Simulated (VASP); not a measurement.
## GaN: GW quasiparticle gap

How does the gap of GaN change from the starting functional to GW? The cell is of the wurtzite type, one of the forms listed for this formula, which need not be the common one. The start is a cell from a database of measured crystal structures.

Calculated with VASP 6.6.1; PBE; plane waves and PAW (Ga_d_GW, N_GW), in the first sound run; inputs show where later runs differ.

Experimental background.

“Momentum selectivity and anisotropy effects in the nitrogen K-edge resonant inelastic X-ray scattering from GaN” (2004, arxiv:cond-mat/0412304) quotes from earlier work for GaN, wurtzite (quoted literature value, sample not specified): band gap (experimental optical band gap (direct, Gamma)) 3.4 eV [Rounded literature optical gap quoted in passing for comparison with the calculation …].

Most raw output is cut from this account.

The database entry behind the starting cell differs from later determinations by our own check (about 0.3 % short, ideal inner coordinate), so it need not match the best structure at ambient conditions.

### 1. The starting structure

It takes space group P6_3mc (No. 186, hexagonal). The conventional cell has a = 3.180 Å, b = 3.180 Å, c = 5.166 Å, α = 90.00°, β = 90.00°, γ = 120.00°. Nearest to Ga lie 4 N at 1.94 to 1.95 Å. N has 4 Ga at 1.94 to 1.95 Å nearest. Farther neighbours and most contacts between anions are not listed.

Structure file:

```xyz
4
Lattice="3.1800 0.0000 0.0000 -1.5900 2.7540 0.0000 0.0000 0.0000 5.1660" Properties=species:S:1:pos:R:3 pbc="T T T"
Ga    0.0000    1.8360    0.0000
Ga    1.5900    0.9180    2.5830
N     0.0000    1.8360    1.9373
N     1.5900    0.9180    4.5203
```

### 2. Ground state, k-mesh 3×3×2

The orbitals come from a self-consistent PBE run with a tight EDIFF and a narrow smearing. KPOINTS_OPT adds the bands along a path, which shows whether the mesh holds the band edges.

INCAR reads:

```
SYSTEM = GaN
PREC = Accurate
ENCUT = 450
EDIFF = 1E-08
NELM = 100
ISMEAR = 0
SIGMA = 0.01
LREAL = .FALSE.
ALGO = Normal
GGA = PE
NBANDS = 24
LORBIT = 11
LWAVE = .TRUE.
LCHARG = .FALSE.
KPAR = 2
```

POSCAR reads:

```
GaN
1.0
    3.1800000000      0.0000000000      0.0000000000
   -1.5900000000      2.7539607840      0.0000000000
    0.0000000000      0.0000000000      5.1660000000
Ga N
2 2
Direct
    0.3333333333      0.6666666667      0.0000000000
    0.6666666667      0.3333333333      0.5000000000
    0.3333333333      0.6666666667      0.3750000000
    0.6666666667      0.3333333333      0.8750000000
```

KPOINTS reads:

```
Automatic mesh
0
Gamma
3 3 2
0 0 0
```

KPOINTS_OPT reads:

```
Line mode
12
Line-mode
Reciprocal
  0.00000000   0.00000000   0.00000000 GAMMA
  0.50000000   0.00000000   0.00000000 M

  0.50000000   0.00000000   0.00000000 M
  0.33333333   0.33333333   0.00000000 K

  0.33333333   0.33333333   0.00000000 K
  0.00000000   0.00000000   0.00000000 GAMMA

  0.00000000   0.00000000   0.00000000 GAMMA
  0.00000000   0.00000000   0.50000000 A

  0.00000000   0.00000000   0.50000000 A
  0.50000000   0.00000000   0.50000000 L

  0.50000000   0.00000000   0.50000000 L
  0.33333333   0.33333333   0.50000000 H

  0.33333333   0.33333333   0.50000000 H
  0.00000000   0.00000000   0.50000000 A

  0.50000000   0.00000000   0.50000000 L
  0.50000000   0.00000000   0.00000000 M

  0.33333333   0.33333333   0.00000000 K
  0.33333333   0.33333333   0.50000000 H
```

The projector-augmented-wave data sets are Ga_d_GW and N_GW (PBE family, release 64).

Launch:

```sh
$ mpirun -np 8 vasp_std
```

The job ended after 6.8 s (8 MPI ranks of Intel Xeon 6975P-C (Granite Rapids), shared host; peak memory 0.97 GiB).

Numbers from this step:

- free energy (TOTEN): -23.96 eV
- Fermi energy: 5.444 eV
- pressure: 5.901 GPa
- least gap on mesh and path: 1.937 eV
- least direct gap on mesh and path: 1.937 eV

The highest empty bands on the path are converged less tightly, to about 0.1 eV. The electronic bands at the labelled points (eV, zero at the valence-band top; v1 is the highest filled band, c1 the lowest empty one):

```
          point     v4     v3     v2     v1    c1    c2    c3    c4
              Γ  -1.07  -0.07   0.00   0.00  1.94  4.24  9.24  9.83
0.45 of the way  -2.58  -1.91  -0.64  -0.42  4.10  5.89  7.54  8.60
              M  -4.31  -2.80  -2.29  -0.99  5.00  5.56  6.03  8.66
0.45 of the way  -4.28  -3.56  -2.42  -1.78  5.60  6.37  6.50  8.53
              K  -5.38  -3.07  -3.07  -2.74  5.06  7.85  7.85  8.42
0.45 of the way  -4.04  -2.72  -1.22  -1.12  5.29  6.80  7.24  7.58
              Γ  -1.07  -0.07   0.00   0.00  1.94  4.24  9.24  9.83
0.45 of the way  -0.95  -0.95  -0.14  -0.14  2.99  4.33  8.90  9.70
              A  -0.55  -0.55  -0.55  -0.55  4.25  4.25  8.49  8.49
0.45 of the way  -2.05  -2.05  -1.22  -1.22  5.28  5.28  7.61  7.61
              L  -1.97  -1.97  -1.95  -1.95  4.36  4.36  7.78  7.78
0.45 of the way  -3.11  -3.11  -1.65  -1.65  5.21  5.21  8.10  8.10
              H  -4.26  -4.26  -1.52  -1.52  6.43  6.43  7.29  7.29
0.45 of the way  -2.34  -2.34  -1.90  -1.90  5.68  5.68  7.75  7.75
              A  -0.55  -0.55  -0.55  -0.55  4.25  4.25  8.49  8.49
      jump to L  -1.97  -1.97  -1.95  -1.95  4.36  4.36  7.78  7.78
0.45 of the way  -3.23  -2.53  -1.70  -1.36  4.20  5.03  7.69  7.78
              M  -4.31  -2.80  -2.29  -0.99  5.00  5.56  6.03  8.66
      jump to K  -5.38  -3.07  -3.07  -2.74  5.06  7.85  7.85  8.42
0.45 of the way  -5.13  -3.18  -2.36  -2.36  5.71  7.32  7.32  8.24
              H  -4.26  -4.26  -1.52  -1.52  6.43  6.43  7.29  7.29
```

Of the projections kept (Ga, N), the largest for each band there, as a share of the weight inside these atoms' spheres; weight between the spheres isn't counted:

```
point      v4      v3      v2      v1       c1       c2       c3       c4
    Γ  N 0.71  N 0.78  N 0.78  N 0.78   N 0.59  Ga 0.71   N 0.82  Ga 1.00
    M  N 0.53  N 0.65  N 0.63  N 0.72  Ga 0.88  Ga 0.59  Ga 0.52   N 0.65
    K  N 0.54  N 0.60  N 0.60  N 0.62  Ga 0.89   N 0.56   N 0.56   N 0.72
    Γ  N 0.71  N 0.78  N 0.78  N 0.78   N 0.59  Ga 0.71   N 0.82  Ga 1.00
    A  N 0.74  N 0.74  N 0.74  N 0.74   N 0.54   N 0.54  Ga 0.62  Ga 0.62
    L  N 0.67  N 0.67  N 0.67  N 0.67  Ga 0.73  Ga 0.73  Ga 0.76  Ga 0.76
```

The cell has a gap of 1.94 eV on mesh and path and a pressure of +5.9 GPa, which holds the misfit of the given cell and coordinates with this functional, and any error of cutoff, mesh and data sets. Spin-orbit coupling is left out, which can shift or reorder these edges. Forces of up to 0.12 eV/Å remain in these settings.

### 3. Empty bands, k-mesh 3×3×2

ALGO = Exact makes the empty bands from the converged ground state in one step. LOPTICS writes the k-derivatives of the orbitals (WAVEDER), which give the long-wavelength limit of the screening.

INCAR reads:

```
SYSTEM = GaN
PREC = Accurate
ENCUT = 450
ISMEAR = 0
SIGMA = 0.01
LREAL = .FALSE.
GGA = PE
NBANDS = 104
ALGO = Exact
NELM = 1
LWAVE = .TRUE.
LCHARG = .FALSE.
LOPTICS = .TRUE.
NEDOS = 1000
CSHIFT = 0.1
```

POSCAR is that of step 2.

KPOINTS is that of step 2.

Launch:

```sh
$ mpirun -np 8 vasp_std
```

It took 3.4 s on 8 MPI ranks; peak memory 1 GiB; 18 s of CPU time.

The gap is read on the k-mesh alone, so it is an upper bound where the band edges lie off the mesh, and a coarse mesh can show a gap where there is none.

A gap read on the k-mesh alone can miss the band edges.

This step gave:

| Quantity | Value |
| --- | --- |
| gap on the k-mesh | 1.937 eV |
| least direct gap on the k-mesh | 1.937 eV |

WAVECAR now holds 104 bands for 36 electrons. Its independent-particle dielectric tensor has xx, yy, zz = 11.6, 11.6, 9.6 on this mesh. It isn't tested for convergence in mesh or bands and lacks local fields, and at a small direct gap a coarse mesh makes it too large, which overscreens the GW step.

### 4. G0W0, k-mesh 3×3×2

This step: G0W0 on PBE; plane waves and PAW (Ga_d_GW, N_GW) (VASP 6.6.1).

G0W0 keeps orbitals and screening fixed and shifts each of the lowest NBANDSGW levels once.

INCAR reads:

```
SYSTEM = GaN
PREC = Accurate
ENCUT = 450
ISMEAR = 0
SIGMA = 0.01
LREAL = .FALSE.
GGA = PE
NBANDS = 104
ALGO = EVGW0
NELMGW = 1
ENCUTGW = 100
NOMEGA = 48
PRECFOCK = Fast
NBANDSGW = 32
LWAVE = .FALSE.
LCHARG = .FALSE.
```

POSCAR is that of step 3.

KPOINTS is that of step 3.

Launch:

```sh
$ mpirun -np 8 vasp_std
```

Wall time 8.4 s (8 MPI ranks); peak memory 1 GiB; 53 s of CPU time.

Numbers from this step:

| Item | Value |
| --- | --- |
| quasiparticle gap on the mesh | 2.950 eV |
| smallest direct quasiparticle gap on the mesh | 2.950 eV |
| gap of the starting orbitals on the mesh | 1.937 eV |

GW takes the gap from 1.937 to 2.950 eV. Spin-orbit coupling is left out. The value holds for 104 bands, ENCUTGW = 100 eV and this mesh, and isn't shown to be converged in them.

### 5. Ground state, k-mesh 3×3×4

This step: PBE; plane waves and PAW (Ga_d_GW, N_GW) (VASP 6.6.1).

Many-body steps start from the orbitals of a self-consistent run, here PBE. EDIFF is tight for accurate orbitals, and a narrow smearing avoids fractional occupations.

INCAR reads:

```
SYSTEM = GaN
PREC = Accurate
ENCUT = 450
EDIFF = 1E-08
NELM = 100
ISMEAR = 0
SIGMA = 0.01
LREAL = .FALSE.
ALGO = Normal
GGA = PE
NBANDS = 24
LORBIT = 11
LWAVE = .TRUE.
LCHARG = .FALSE.
KPAR = 4
```

POSCAR is that of step 4.

KPOINTS reads:

```
Automatic mesh
0
Gamma
3 3 4
0 0 0
```

Launch:

```sh
$ mpirun -np 8 vasp_std
```

Wall time 2.8 s (8 MPI ranks); peak memory 1.1 GiB; 15 s of CPU time.

The cell has a gap of 1.94 eV on this mesh and a pressure of +6.1 GPa, which holds the misfit of the given cell and coordinates with this functional, and any error of cutoff, mesh and data sets. Spin-orbit coupling is left out, which can shift or reorder these edges. Forces of up to 0.12 eV/Å remain in these settings.

### 6. Empty bands, k-mesh 3×3×4

The empty bands are made again, for the run that follows.

INCAR reads:

```
SYSTEM = GaN
PREC = Accurate
ENCUT = 450
ISMEAR = 0
SIGMA = 0.01
LREAL = .FALSE.
GGA = PE
NBANDS = 104
ALGO = Exact
NELM = 1
LWAVE = .TRUE.
LCHARG = .FALSE.
LOPTICS = .TRUE.
NEDOS = 1000
CSHIFT = 0.1
```

POSCAR is that of step 5.

KPOINTS is that of step 5.

Launch:

```sh
$ mpirun -np 8 vasp_std
```

Wall time 4.2 s (8 MPI ranks); peak memory 1.2 GiB.

### 7. G0W0, k-mesh 3×3×4

This step: G0W0 on PBE; plane waves and PAW (Ga_d_GW, N_GW) (VASP 6.6.1).

The mesh goes to 3×3×4.

INCAR reads:

```
SYSTEM = GaN
PREC = Accurate
ENCUT = 450
ISMEAR = 0
SIGMA = 0.01
LREAL = .FALSE.
GGA = PE
NBANDS = 104
ALGO = EVGW0
NELMGW = 1
ENCUTGW = 100
NOMEGA = 48
PRECFOCK = Fast
NBANDSGW = 32
LWAVE = .FALSE.
LCHARG = .FALSE.
```

POSCAR is that of step 6.

KPOINTS is that of step 6.

Launch:

```sh
$ mpirun -np 8 vasp_std
```

Elapsed: 22 s, on 8 MPI ranks; peak memory 1.1 GiB.

The gap is now 2.992 eV, +42 meV against the GW run before. The band edges change places after GW: the least gap now runs from band 16 at Γ to band 19 at Γ, while the states that bound the starting gap (band 17 at Γ, band 19 at Γ) lie 3.050 eV apart. Spin-orbit coupling is left out.

### 8. Ground state, k-mesh 6×6×4

This step: PBE; plane waves and PAW (Ga_d_GW, N_GW) (VASP 6.6.1).

Many-body steps start from the orbitals of a self-consistent run, here PBE. A small SIGMA keeps every occupation at zero or full.

INCAR reads:

```
SYSTEM = GaN
PREC = Accurate
ENCUT = 450
EDIFF = 1E-08
NELM = 100
ISMEAR = 0
SIGMA = 0.01
LREAL = .FALSE.
ALGO = Normal
GGA = PE
NBANDS = 24
LORBIT = 11
LWAVE = .TRUE.
LCHARG = .FALSE.
KPAR = 8
```

POSCAR is that of step 7.

KPOINTS reads:

```
Automatic mesh
0
Gamma
6 6 4
0 0 0
```

Launch:

```sh
$ mpirun -np 8 vasp_std
```

Elapsed: 3.6 s, on 8 MPI ranks; peak memory 1.3 GiB; 20 s of CPU time.

The cell has a gap of 1.97 eV on this mesh and a pressure of +5.7 GPa, which holds the misfit of the given cell and coordinates with this functional, and any error of cutoff, mesh and data sets. Spin-orbit coupling is left out, which can shift or reorder these edges. Forces of up to 0.14 eV/Å remain in these settings.

### 9. Empty bands, k-mesh 6×6×4

INCAR reads:

```
SYSTEM = GaN
PREC = Accurate
ENCUT = 450
ISMEAR = 0
SIGMA = 0.01
LREAL = .FALSE.
GGA = PE
NBANDS = 104
ALGO = Exact
NELM = 1
LWAVE = .TRUE.
LCHARG = .FALSE.
LOPTICS = .TRUE.
NEDOS = 1000
CSHIFT = 0.1
```

POSCAR is that of step 8.

KPOINTS is that of step 8.

Launch:

```sh
$ mpirun -np 8 vasp_std
```

Wall time 9.4 s (8 MPI ranks); peak memory 1.4 GiB; 59 s of CPU time.

### 10. G0W0, k-mesh 6×6×4

This step: G0W0 on PBE; plane waves and PAW (Ga_d_GW, N_GW) (VASP 6.6.1).

The mesh goes to 6×6×4.

INCAR reads:

```
SYSTEM = GaN
PREC = Accurate
ENCUT = 450
ISMEAR = 0
SIGMA = 0.01
LREAL = .FALSE.
GGA = PE
NBANDS = 104
ALGO = EVGW0
NELMGW = 1
ENCUTGW = 100
NOMEGA = 48
PRECFOCK = Fast
NBANDSGW = 32
LWAVE = .FALSE.
LCHARG = .FALSE.
```

POSCAR is that of step 9.

KPOINTS is that of step 9.

Launch:

```sh
$ mpirun -np 8 vasp_std
```

Elapsed: 3.3 min, on 8 MPI ranks; peak memory 1.7 GiB; 22 min of CPU time.

The gap is now 3.129 eV, +137 meV against the GW run before. Spin-orbit coupling is left out.

### 11. Summary

This step: GW series: G0W0 on PBE; plane waves and PAW (VASP 6.6.1).

This step runs nothing: it gathers the runs above.

Cost is wall time times ranks on a shared host, with the step that makes the empty bands. GW runs:

```
level  bands  ENCUTGW (eV)  NOMEGA  k mesh  starting gap (eV)  quasiparticle gap (eV)  direct gap (eV)  cost (core minutes)
 G0W0    104           100      48   3x3x2              1.937                    2.95             2.95                 1.57
 G0W0    104           100      48   3x3x4              1.935                   2.992            2.992                 3.49
 G0W0    104           100      48   6x6x4               1.97                   3.129            3.129                27.65
```

### 12. What came out

* G0W0 on PBE, 104 bands, ENCUTGW 100 eV, NOMEGA 48, mesh 6×6×4: 1.970 → 3.129 eV
* G0W0 on PBE, 104 bands, ENCUTGW 100 eV, NOMEGA 48, mesh 3×3×2: 1.937 → 2.950 eV

G0W0 gives a quasiparticle gap of 3.129 eV on the mesh, 1.16 eV over the PBE gap on the same mesh. On mesh and path the starting valence top lies at Γ and the conduction bottom at Γ, so the starting gap is direct. Both points lie on the GW mesh. The steps of the series move the gap by +42, +137 meV; the last costs 7.9 times the one before. The last step lies outside a tolerance of 30 meV, picked for this account, and the last two together move the gap by +179 meV. Every mesh holds the starting band edges. Bands and response cutoff weren't varied. In the run G0W0 on PBE with 104 bands, ENCUTGW 100 eV and the 3×3×4 mesh, the band edges change places after GW: the least gap now runs from band 16 at Γ to band 19 at Γ, while the states that bound the starting gap (band 17 at Γ, band 19 at Γ) lie 3.050 eV apart. Its difference to runs where they don't change places compares unlike states. In Ga_d_GW the d shell is in the valence without all the semicore s and p states of the same shell; those stay frozen in the core, and how far that moves the GW gap wasn't tested here. Spin-orbit coupling is left out; with Ga in the cell it can split or shift band edges, by an amount that depends on which atoms form them and isn't tested here. The given cell is kept, although it stands at +5.9 GPa at PBE and ENCUT = 450 eV, which holds the mismatch of the given cell with this functional, any error of the entry itself and any basis-set error. Not tabulated here, as repeats of values shown or as unfit to read for their mesh, reference level or band range: eps2 curves (empty bands); eps1 curves and static values (empty bands); gaps (empty bands).

Computed beside measured:

| quantity | measured | PBE | G0W0 on PBE |
| --- | --- | --- | --- |
| band gap (direct gap) (eV) | 3.4 | 1.94 (-1.46 eV) | 3.13 (-0.27 eV) |

Measured values from arxiv:cond-mat/0412304 (2004).

Verdict: The band gap is off by -0.27 eV at G0W0 on PBE: fair agreement. An optical gap can lie under the band gap by the exciton's binding. Zero-point and thermal motion shift the measured gap. No cell relaxation is part of this session.

### Rerun on a finer frequency grid

VASP gave no warning about it, but the frequency grid of the run of step 4 is coarse. With NOMEGA = 48 and the range left to VASP, the grid reaches 225 eV, and near 10 eV its points lie 0.66 eV apart. A coarse grid also brings a wide broadening, because the default CSHIFT goes as OMEGAMAX/NOMEGA, and that shifts the quasiparticle levels.

The rerun takes more frequencies, sets the end of the grid's dense part (OMEGAMAX), and fixes CSHIFT so that grid and broadening can be tested one at a time. After a fresh ground state and empty bands, the GW step runs with these changes:

```diff
-NOMEGA = 48
+NOMEGA = 384
+MAXMEM = 1400
+OMEGAMAX = 30
+CSHIFT = 0.2
```

MAXMEM only caps each rank's memory. Started by `mpirun -np 4 vasp_std`, it gives these band edges in OUTCAR:

```text
 k-point   1 :       0.0000    0.0000    0.0000
  band No.  KS-energies  QP-energies   sigma(KS)   V_xc(KS)     V^pw_x(r,r')   Z            occupation Imag(sigma)
    ...
     18       5.3299       5.0619     -18.1433     -17.7857     -21.8308       0.7492       2.0000       0.0461
     19       7.2665       7.9720     -12.5129     -13.4276      -8.5811       0.7713       0.0000      -0.0440
```

The series that tests it:

| run | NOMEGA | OMEGAMAX (eV) | CSHIFT (eV) | spacing near 10 eV (eV) | gap (eV) | wall time |
| --- | --- | --- | --- | --- | --- | --- |
| first run | 48 | default | default | 0.66 | 2.950 | 8.4 s |
| the same again | 48 | default | default | 0.66 | 2.950 | 12 s |
| test | 192 | 30 | 0.4 | 0.30 | 2.934 | 13 s |
| test | 192 | 30 | 0.2 | 0.30 | 2.909 | 17 s |
| rerun | 384 | 30 | 0.2 | 0.15 | 2.910 | 20 s |

Doubling the grid from 192 to 384 points moves the gap by 1 meV. Halving the broadening from 0.4 to 0.2 eV moves it by 24 meV. The rerun is thus converged in the frequency integration to about 0.02 eV. The first run was on 8 MPI ranks of Intel Xeon 6975P-C (Granite Rapids), shared host. The new runs used another build of VASP 6.6.1, on 4 MPI ranks of AMD EPYC (Zen 4) in a virtual machine, shared host.

Each of these GW runs was repeated in this way:

| run | first gap (eV) | rerun (eV) | change (eV) | NOMEGA | last doubling (eV) | wall time, on various hosts |
| --- | --- | --- | --- | --- | --- | --- |
| G0W0 on PBE, 3×3×2 mesh (step 4) | 2.950 | 2.910 | -0.040 | 48 → 384 | +0.001 | 8.4 s (8 ranks) → 20 s (4 ranks) |
| G0W0 on PBE, 3×3×4 mesh (step 7) | 2.992 | 2.967 | -0.024 | 48 → 384 | -0.001 | 22 s (8 ranks) → 37 s (8 ranks) |
| G0W0 on PBE, 6×6×4 mesh (step 10) | 3.129 | 3.112 | -0.017 | 48 → 384 | +0.001 | 3.3 min (8 ranks) → 4.1 min (8 ranks) |

The coarse grids put every gap too high, by 0.02 to 0.04 eV. The reruns' values replace them. Differences between these gaps change by up to 0.023 eV. Any other number above that rests on the quasiparticle levels is still that of the coarse grid. Convergence in the bands, the response cutoff and the k mesh is a separate matter, which this test doesn't settle.

[Lines on the potential files, build, host, timing and source positions are cut from VASP's logs without a mark.]

[Logs are printed without paths, hosts, clocks, repeated set-up lines and the standing remarks that a program may print on its own settings, such as how far it seeks lower states.]

[Hosts, paths, dates, database ids (printed as entryN), source tags and the programs' standing remarks are cut or masked in the printed files.]

[Pressures printed for these runs are not shown converged in the cutoff: they can be off by several GPa and have the wrong sign.]

[In band tables of VASP the shares of atoms and orbitals are scaled to a sum of 1 inside the atoms' spheres.]
